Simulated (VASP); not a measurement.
A run of VASP 6.6.1 is set up as follows.

Contents of INCAR:

```
  PREC = Accurate
  ENCUT = 1340
  EDIFF = 1E-6
  ISMEAR = -1
  SIGMA = 0.02
  LREAL = Auto
  LASPH = True
  NELM = 120
  ALGO = Normal
  ISIF = 2
  LWAVE = False
  LCHARG = False
  GGA = PE
  NBANDS = 52
  GGA_COMPAT = False
```

File KPOINTS:

```
regular mesh
0
Gamma
  3 3 5
```

Contents of POSCAR:

```
SrH12Br2O6
1.0
    8.2040000000      0.0000000000      0.0000000000
   -4.1020000000      7.1048724126      0.0000000000
    0.0000000000      0.0000000000      4.1590000000
Sr H Br O
1 12 2 6
Direct
    0.0000000000      0.0000000000      0.0000000000
    0.0958604894      0.4331783092      0.9056337415
    0.5668216908      0.6626821802      0.9056337415
    0.3373178198      0.9041395106      0.9056337415
    0.4331783092      0.0958604894      0.0943662585
    0.6626821802      0.5668216908      0.0943662585
    0.9041395106      0.3373178198      0.0943662585
    0.3446714694      0.2356021041      0.5135799596
    0.7643978959      0.1090693653      0.5135799596
    0.8909306347      0.6553285306      0.5135799596
    0.2356021041      0.3446714694      0.4864200404
    0.1090693653      0.7643978959      0.4864200404
    0.6553285306      0.8909306347      0.4864200404
    0.3333333333      0.6666666667      0.5847148165
    0.6666666667      0.3333333333      0.4152851835
    0.7838876809      0.0000000000      0.5000000000
    0.0000000000      0.7838876809      0.5000000000
    0.2161123191      0.2161123191      0.5000000000
    0.3132492948      0.0000000000      0.0000000000
    0.0000000000      0.3132492948      0.0000000000
    0.6867507052      0.6867507052      0.0000000000
```

Potentials or basis: VASP PAW PBE potentials, release 64 (Sr_sv, H_h, Br, O_h).

Command:

```console
$ cat potpaw_PBE.64/Sr_sv/POTCAR potpaw_PBE.64/H_h/POTCAR potpaw_PBE.64/Br/POTCAR potpaw_PBE.64/O_h/POTCAR > POTCAR
$ mpirun -np 1 vasp_std > vasp.out
```

**Question.** Estimate the band gap on the k mesh.

**Answer.** 4.25 eV.

**Question.** Estimate the pressure.

**Answer.** 0.5 GPa.

**Question.** Predict the largest force.

**Answer.** 0.037 eV/Å.

Forces in eV/Å, atoms in the order of the input:
```
Sr   0.000  0.000  0.000
H    0.007  0.004 -0.005
H   -0.007  0.004 -0.005
H    0.000 -0.008 -0.005
H    0.000  0.008  0.005
H    0.007 -0.004  0.005
H   -0.007 -0.004  0.005
H    0.009 -0.007  0.003
H    0.001  0.011  0.003
H   -0.010 -0.005  0.003
H   -0.010  0.005 -0.003
H    0.009  0.007 -0.003
H    0.001 -0.011 -0.003
Br   0.000  0.000 -0.007
Br   0.000  0.000  0.007
O    0.012  0.000  0.000
O   -0.006  0.010  0.000
O   -0.006 -0.010  0.000
O    0.037  0.000  0.000
O   -0.019  0.032  0.000
O   -0.019 -0.032  0.000
```

Refining the calculation:

There is a fault in the input of the VASP run above. LREAL = Auto evaluates the projectors on a real-space grid. That approximation is meant to save time in large cells, and LREAL = .FALSE. avoids its error.

So the calculation was run again with this line in the INCAR, and nothing else changed:

```
LREAL = .FALSE.
```

|  | first run | second run |
| --- | --- | --- |
| energy per atom, σ → 0 (eV) | -4.8000 | -4.7977 |
| pressure (GPa) | 0.53 | 0.84 |
| gap on the k mesh (eV) | 4.25 | 4.25 |
| largest force on an atom (eV/Å) | 0.037 | 0.019 |

With the change the pressure rises by 0.31 GPa and the energy per atom rises by 0.0023 eV. As far as this setting goes, the second run's values are the better ones. The other settings and the input cell are as before, and weren't tested.

Both runs used VASP 6.6.1, the later one in a build with local bug fixes that don't change this comparison. The second took 12 min on one core of an Intel Xeon 6975P-C, on a shared host.
